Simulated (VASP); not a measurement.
# GW on NaF (Villiaumite): a test of the settings, part 2 of 2

How far does the GW correction to the gap of NaF (Villiaumite) depend on the settings? The starting structure is a measured crystal structure from the Crystallography Open Database. Cell and atoms stay as given.

VASP 6.6.1.

Results so far: G0W0 (response cutoff 100 eV, 4×4×4 mesh) 10.41 eV; G0W0 (response cutoff 160 eV, 4×4×4 mesh) 10.48 eV; G0W0 (response cutoff 240 eV, 4×4×4 mesh) 10.62 eV.

## 5. GW0 with iterated eigenvalues (response cutoff 160 eV, 4×4×4 mesh)

Level of this step: evGW0 on LDA; plane waves and PAW (Na_sv_GW, F_GW) (VASP).

It reads the orbitals and their derivatives (WAVECAR and WAVEDER) of a run with the empty bands, which follows a ground-state run; neither is shown.

Input file INCAR:

```
SYSTEM = NaF
PREC = Accurate
ENCUT = 520
ISMEAR = 0
SIGMA = 0.01
LREAL = .FALSE.
GGA = CA
NBANDS = 116
ALGO = EVGW0
NELMGW = 4
ENCUTGW = 160
NOMEGA = 40
PRECFOCK = Fast
NBANDSGW = 16
LWAVE = .FALSE.
LCHARG = .FALSE.
```

Input file POSCAR:

```
NaF
1.0
    0.0000000000      2.3200000000      2.3200000000
    2.3200000000      0.0000000000      2.3200000000
    2.3200000000      2.3200000000      0.0000000000
Na F
1 1
Direct
    0.0000000000      0.0000000000      0.0000000000
    0.5000000000      0.5000000000      0.5000000000
```

Input file KPOINTS:

```
Automatic mesh
0
Gamma
4 4 4
0 0 0
```

Potentials, in the order of the species: Na_sv_GW and F_GW (LDA family, release 64).

Run with:

```
$ mpirun -np 4 vasp_std
```

What it wrote:

```text
[banner, memory and clock lines left out]
running    4 mpi-ranks, on    1 nodes
[...]
[... a notice as in an earlier step ...]

 LDA part: xc-table for (Slater(with rela. corr.)+CA(PZ))
 , standard interpolation
 found WAVECAR, reading the header
 POSCAR, INCAR and KPOINTS ok, starting setup
[...]
reading WAVECAR
 the WAVECAR file was read successfully
 initial charge from wavefunction
 available memory per node:    181.87 GB, setting MAXMEM to    186232

 The Fermi energy was updated, please check that it is located mid-gap
 values below the HOMO (VB) or above the LUMO (CB) will cause erroneous energies
 E-fermi :   0.7682

 calculate exact exchange contribution
 the WAVEDER file was read successfully
energies w=
    0.000    0.000    1.878    0.000    3.746    0.000    5.594    0.000
    7.415    0.000    9.203    0.000   10.954    0.000   12.668    0.000
   14.345    0.000   15.989    0.000   17.603    0.000   19.192    0.000
[...]
total number of BLAS operations         68.19 Gflops
NQ=   4    0.2500    0.2500    0.0000,
|.........|.........|.........|.........|.........|.........|.........|.........
 performed        867000 updates of chi_q(r,r)
 total number of BLAS operations         99.18 Gflops
NQ=   5    0.5000    0.2500    0.0000,
|.........|.........|.........|.........|.........|.........|.........|.........
 performed       1200000 updates of chi_q(r,r)
 total number of BLAS operations        133.23 Gflops
NQ=   6   -0.2500    0.2500    0.0000,
|.........|.........|.........|.........|.........|.........|.........|.........
 performed       1496000 updates of chi_q(r,r)
 total number of BLAS operations        165.66 Gflops
NQ=   7    0.5000    0.5000    0.0000,
|.........|.........|.........|.........|.........|.........|.........|.........
 performed       1688000 updates of chi_q(r,r)
 total number of BLAS operations        186.36 Gflops
NQ=   8   -0.2500    0.5000    0.2500,
|.........|.........|.........|.........|.........|.........|.........|.........
 performed       1939000 updates of chi_q(r,r)
 total number of BLAS operations        209.84 Gflops
 resolving degeneracies of screened two electron integrals

 calculate QP shifts <psi_nk| G(iteration)W_0 |psi_nk>: iteration 4
 entering main loop
```

The job ended after 97 s (4 MPI ranks of AMD EPYC 7R43, shared host; peak memory 0.5 GiB; 6.4 min of CPU time).

OUTCAR, selected parts (step 5):

```text
 QP shifts <psi_nk| G(iteration)W_0 |psi_nk>: iteration 2
 k-point   1 :       0.0000    0.0000    0.0000
  band No. old QP-enery  QP-energies   sigma(KS)   T+V_ion+V_H  V^pw_x(r,r')   Z            occupation Imag(sigma)
    ...
      5     -25.4854     -26.6691     -28.2235       1.2146     -36.5069       0.7769       2.0000       1.3213
      6      -4.7168      -5.1975     -25.4623      20.1401     -30.0506       0.7940       2.0000       0.2752
      7      -4.7168      -5.1975     -25.4623      20.1401     -30.0506       0.7940       2.0000       0.2752
      8      -4.7168      -5.1975     -25.4623      20.1401     -30.0506       0.7940       2.0000       0.2752
      9       5.7656       5.9591      -7.9417      13.9252      -5.1817       0.8879       0.0000      -0.1347
     10      18.5759      18.8267      -5.4880      24.3501      -2.1455       0.8764       0.0000      -0.2364
     11      18.5759      18.8267      -5.4880      24.3501      -2.1455       0.8764       0.0000      -0.2364
     12      18.5759      18.8267      -5.4880      24.3501      -2.1455       0.8764       0.0000      -0.2364
    ...

 QP shifts <psi_nk| G(iteration)W_0 |psi_nk>: iteration 3
 k-point   1 :       0.0000    0.0000    0.0000
  band No. old QP-enery  QP-energies   sigma(KS)   T+V_ion+V_H  V^pw_x(r,r')   Z            occupation Imag(sigma)
    ...
      5     -26.6691     -26.8957     -28.1786       1.2146     -36.5069       0.7684       2.0000       1.3854
      6      -5.1975      -5.2916     -25.4560      20.1401     -30.0506       0.7946       2.0000       0.2752
      7      -5.1975      -5.2916     -25.4560      20.1401     -30.0506       0.7946       2.0000       0.2752
      8      -5.1975      -5.2916     -25.4560      20.1401     -30.0506       0.7946       2.0000       0.2752
      9       5.9591       5.9745      -7.9487      13.9252      -5.1817       0.8895       0.0000      -0.1361
     10      18.8267      18.8536      -5.4927      24.3501      -2.1455       0.8762       0.0000      -0.2364
     11      18.8267      18.8536      -5.4927      24.3501      -2.1455       0.8762       0.0000      -0.2364
     12      18.8267      18.8536      -5.4927      24.3501      -2.1455       0.8762       0.0000      -0.2364
    ...

 QP shifts <psi_nk| G(iteration)W_0 |psi_nk>: iteration 4
 k-point   1 :       0.0000    0.0000    0.0000
  band No. old QP-enery  QP-energies   sigma(KS)   T+V_ion+V_H  V^pw_x(r,r')   Z            occupation Imag(sigma)
    ...
      5     -26.8957     -26.9397     -28.1675       1.2146     -36.5069       0.7685       2.0000       1.3967
      6      -5.2916      -5.3100     -25.4548      20.1401     -30.0506       0.7946       2.0000       0.2752
      7      -5.2916      -5.3100     -25.4548      20.1401     -30.0506       0.7946       2.0000       0.2752
      8      -5.2916      -5.3100     -25.4548      20.1401     -30.0506       0.7946       2.0000       0.2752
      9       5.9745       5.9755      -7.9495      13.9252      -5.1817       0.8897       0.0000      -0.1366
     10      18.8536      18.8562      -5.4935      24.3501      -2.1455       0.8762       0.0000      -0.2365
     11      18.8536      18.8562      -5.4935      24.3501      -2.1455       0.8762       0.0000      -0.2365
     12      18.8536      18.8562      -5.4935      24.3501      -2.1455       0.8762       0.0000      -0.2365
    ...

[... 3 parts as in an earlier step ...]

[... 1 further part left out ...]
[key lines of the parts left out:]
E-fermi :   0.7682
```

GW0 with iterated eigenvalues (response cutoff 160 eV, 4×4×4 mesh): the quasiparticle gap on this mesh is 11.285 eV, +5.338 eV from the LDA gap on the same points, with 116 bands.

## 6. G0W0 (response cutoff 100 eV, 6×6×6 mesh)

It reads the orbitals and their derivatives (WAVECAR and WAVEDER) of a run with the empty bands, which follows a ground-state run; neither is shown.

Changes to INCAR since step 5:

```diff
@@ -7,6 +7,6 @@
 GGA = CA
-NBANDS = 116
+NBANDS = 60
 ALGO = EVGW0
-NELMGW = 4
-ENCUTGW = 160
+NELMGW = 1
+ENCUTGW = 100
 NOMEGA = 40
```

POSCAR is that of step 5.

Input file KPOINTS:

```
Automatic mesh
0
Gamma
6 6 6
0 0 0
```

Run with:

```
$ mpirun -np 4 vasp_std
```

What it wrote:

```text
[banner, memory and clock lines left out]
running    4 mpi-ranks, on    1 nodes
[...]
[... a notice as in an earlier step ...]

 LDA part: xc-table for (Slater(with rela. corr.)+CA(PZ))
 , standard interpolation
 found WAVECAR, reading the header
 POSCAR, INCAR and KPOINTS ok, starting setup
[...]
reading WAVECAR
 the WAVECAR file was read successfully
 initial charge from wavefunction
 available memory per node:    181.85 GB, setting MAXMEM to    186211

 The Fermi energy was updated, please check that it is located mid-gap
 values below the HOMO (VB) or above the LUMO (CB) will cause erroneous energies
 E-fermi :   0.7674

 calculate exact exchange contribution
 the WAVEDER file was read successfully
energies w=
    0.000    0.000    1.861    0.000    3.711    0.000    5.543    0.000
    7.348    0.000    9.120    0.000   10.857    0.000   12.557    0.000
   14.221    0.000   15.852    0.000   17.453    0.000   19.030    0.000
[...]
total number of BLAS operations        118.68 Gflops
NQ=  12   -0.3333    0.3333    0.0000,
|.........|.........|.........|.........|.........|.........|.........|.........
 performed       5047000 updates of chi_q(r,r)
 total number of BLAS operations        128.76 Gflops
NQ=  13    0.5000    0.5000    0.0000,
|.........|.........|.........|.........|.........|.........|.........|.........
 performed       5315000 updates of chi_q(r,r)
 total number of BLAS operations        137.54 Gflops
NQ=  14    0.5000    0.3333    0.1667,
|.........|.........|.........|.........|.........|.........|.........|.........
 performed       5867000 updates of chi_q(r,r)
 total number of BLAS operations        151.39 Gflops
NQ=  15   -0.3333    0.3333    0.1667,
|.........|.........|.........|.........|.........|.........|.........|.........
 performed       6369000 updates of chi_q(r,r)
 total number of BLAS operations        164.91 Gflops
NQ=  16   -0.3333    0.5000    0.1667,
|.........|.........|.........|.........|.........|.........|.........|.........
 performed       6817000 updates of chi_q(r,r)
 total number of BLAS operations        175.37 Gflops
 resolving degeneracies of screened two electron integrals

 calculate QP shifts <psi_nk| G(iteration)W_0 |psi_nk>: iteration 1
 entering main loop
```

Elapsed: 90 s, on 4 MPI ranks; peak memory 0.67 GiB; 5.9 min of CPU time.

OUTCAR, selected parts (step 6):

```text
 QP shifts <psi_nk| G(iteration)W_0 |psi_nk>: iteration 1
 for sc-GW calculations column KS-energies equals QP-energies in previous step
 and V_xc(KS)=  KS-energies - (<T + V_ion + V_H > + <T+V_H+V_ion>^1  + <V_x>^1)
 k-point   1 :       0.0000    0.0000    0.0000
  band No.  KS-energies  QP-energies   sigma(KS)   V_xc(KS)     V^pw_x(r,r')   Z            occupation Imag(sigma)
    ...
      5     -20.9446     -25.7415     -28.4517     -22.1580     -36.5058       0.7622       2.0000       1.1735
      6      -2.2069      -4.6361     -25.3953     -22.3459     -30.0212       0.7966       2.0000       0.2830
      7      -2.2069      -4.6361     -25.3953     -22.3459     -30.0212       0.7966       2.0000       0.2830
      8      -2.2069      -4.6361     -25.3953     -22.3459     -30.0212       0.7966       2.0000       0.2830
      9       3.7416       5.7515      -7.9192     -10.1834      -5.2329       0.8877       0.0000      -0.1304
     10      16.3035      18.6611      -5.3630      -8.0466      -2.1527       0.8785       0.0000      -0.2362
     11      16.3035      18.6611      -5.3630      -8.0466      -2.1527       0.8785       0.0000      -0.2362
     12      16.3035      18.6611      -5.3630      -8.0466      -2.1527       0.8785       0.0000      -0.2362
    ...

[... 1 part as in an earlier step ...]

[... 2 further parts left out ...]
[key lines of the parts left out:]
E-fermi :   0.7674
```

G0W0 (response cutoff 100 eV, 6×6×6 mesh): the quasiparticle gap on this mesh is 10.388 eV, +4.439 eV from the LDA gap on the same points, with 60 bands.

## 7. The runs compared

```
                                                               run  LDA gap on the mesh (eV)  GW gap (eV)  correction (eV)  bands
                         G0W0 (response cutoff 100 eV, 4×4×4 mesh)                     5.947       10.409            4.462     60
                         G0W0 (response cutoff 160 eV, 4×4×4 mesh)                     5.947       10.482            4.535    116
                         G0W0 (response cutoff 240 eV, 4×4×4 mesh)                     5.947       10.617            4.669    212
GW0 with iterated eigenvalues (response cutoff 160 eV, 4×4×4 mesh)                     5.947       11.285            5.338    116
                         G0W0 (response cutoff 100 eV, 6×6×6 mesh)                     5.949       10.388            4.439     60
```

## 8. What came out

```
gap, G0W0 (response cutoff 100 eV, 4×4×4 mesh)                          : 10.409 eV
gap, G0W0 (response cutoff 160 eV, 4×4×4 mesh)                          : 10.482 eV
gap, G0W0 (response cutoff 240 eV, 4×4×4 mesh)                          : 10.617 eV
gap, GW0 with iterated eigenvalues (response cutoff 160 eV, 4×4×4 mesh) : 11.285 eV
gap, G0W0 (response cutoff 100 eV, 6×6×6 mesh)                          : 10.388 eV
```

The correction to the LDA gap of NaF (Villiaumite) is +4.462 eV at a response cutoff of 100 eV, +4.535 eV at a response cutoff of 160 eV, +4.669 eV at a response cutoff of 240 eV. The number of bands rises with the cutoff. On a 6×6×6 mesh in place of 4×4×4 the correction is +4.439 eV against +4.462 eV. Iterating the eigenvalues in G raises the gap by +0.803 eV. From a response cutoff of 160 to 240 eV the correction still moves by +0.134 eV, so cutoff and bands aren't shown to be converged. The LDA gap along the bands, from another run on this structure, is 5.940 eV. On the 4×4×4 mesh it is 5.947 eV, so this mesh comes close to the edges. On the 6×6×6 mesh it is 5.949 eV, so this mesh comes close to the edges. Further runs on this material are not shown.

## A fault in the set-up: too few frequencies

One setting of the run of step 5 needs a second look, although the log doesn't warn of it: the frequency grid. With NOMEGA = 40 and the range left to VASP, the grid reaches 223 eV, and near 10 eV its points lie 1.75 eV apart. A coarse grid also brings a wide broadening, because the default CSHIFT goes as OMEGAMAX/NOMEGA, and that shifts the quasiparticle levels.

The rerun takes more frequencies, sets the end of the grid's dense part (OMEGAMAX), and fixes CSHIFT so that grid and broadening can be tested one at a time. After a fresh ground state and empty bands, the GW step runs with these changes:

```diff
-NOMEGA = 40
+NOMEGA = 384
+KPAR = 2
+MAXMEM = 1400
+OMEGAMAX = 30
+CSHIFT = 0.2
```

MAXMEM only caps each rank's memory and KPAR shares the k points among the ranks. Started by `mpirun -np 8 vasp_std`, it gives these band edges in OUTCAR:

```text
 k-point   1 :       0.0000    0.0000    0.0000
  band No. old QP-enery  QP-energies   sigma(KS)   T+V_ion+V_H  V^pw_x(r,r')   Z            occupation Imag(sigma)
    ...
      8      -5.2604      -5.2785     -25.4232      20.1400     -30.0506       0.7951       2.0000       0.0270
      9       5.9331       5.9337      -7.9914      13.9252      -5.1817       0.8939       0.0000      -0.0284
```

All runs of the test:

| run | NOMEGA | OMEGAMAX (eV) | CSHIFT (eV) | spacing near 10 eV (eV) | gap (eV) | wall time |
| --- | --- | --- | --- | --- | --- | --- |
| first run | 40 | default | default | 1.75 | 11.285 | 97 s |
| the same again | 40 | default | default | 1.75 | 11.285 | 29 s |
| test | 192 | 30 | 0.4 | 0.30 | 11.229 | 51 s |
| test | 192 | 30 | 0.2 | 0.30 | 11.212 | 58 s |
| rerun | 384 | 30 | 0.2 | 0.15 | 11.212 | 80 s |

Doubling the grid from 192 to 384 points moves the gap by under 1 meV. Halving the broadening from 0.4 to 0.2 eV moves it by 17 meV. The rerun is thus converged in the frequency integration to about 0.02 eV. The first run was on 4 MPI ranks of AMD EPYC 7R43 (Zen 3), shared host. The new runs used another build of VASP 6.6.1, on 8 MPI ranks of AMD EPYC (Zen 3) in a virtual machine, shared host.

Each of these GW runs was repeated in this way:

| run | first gap (eV) | rerun (eV) | change (eV) | NOMEGA | last doubling (eV) | wall time, on various hosts |
| --- | --- | --- | --- | --- | --- | --- |
| G0W0 on LDA, 60 bands, ENCUTGW 100 eV, 4×4×4 mesh | 10.409 | 10.346 | -0.063 | 40 → 1536 | -0.004 | 14 s (4 ranks) → 34 s (6 ranks) |
| G0W0 on LDA, 116 bands, ENCUTGW 160 eV, 4×4×4 mesh | 10.482 | 10.439 | -0.044 | 40 → 1536 | -0.007 | 27 s (4 ranks) → 78 s (8 ranks) |
| evGW0 on LDA, 116 bands, ENCUTGW 160 eV, 4×4×4 mesh (step 5) | 11.285 | 11.212 | -0.073 | 40 → 384 | 0.000 | 97 s (4 ranks) → 80 s (8 ranks) |
| G0W0 on LDA, 212 bands, ENCUTGW 240 eV, 4×4×4 mesh | 10.617 | 10.619 | +0.002 | 40 → 384 | -0.007 | 52 s (4 ranks) → 66 s (8 ranks) |
| G0W0 on LDA, 60 bands, ENCUTGW 100 eV, 6×6×6 mesh (step 6) | 10.388 | 10.332 | -0.056 | 40 → 384 | 0.000 | 90 s (4 ranks) → 45 s (6 ranks) |

The gaps move by -0.07 to 0.00 eV, and the reruns' values replace the first ones. The error isn't the same in every run: differences between these gaps change by up to 0.08 eV, so comparisons between the runs should be read from the reruns too. Anything else that rests on VASP's first quasiparticle levels still carries the first grid's error. The reruns keep the bands, response cutoff and k mesh of the first, so they say nothing about convergence in those.

[Lines on the potential files, build, host, timing and source positions are cut from VASP's logs without a mark.]

[Logs are printed without paths, hosts, clocks, repeated set-up lines and the standing remarks that a program may print on its own settings, such as how far it seeks lower states.]

[Hosts, paths, dates, database ids (printed as entryN), source tags and the programs' standing remarks are cut or masked in the printed files.]
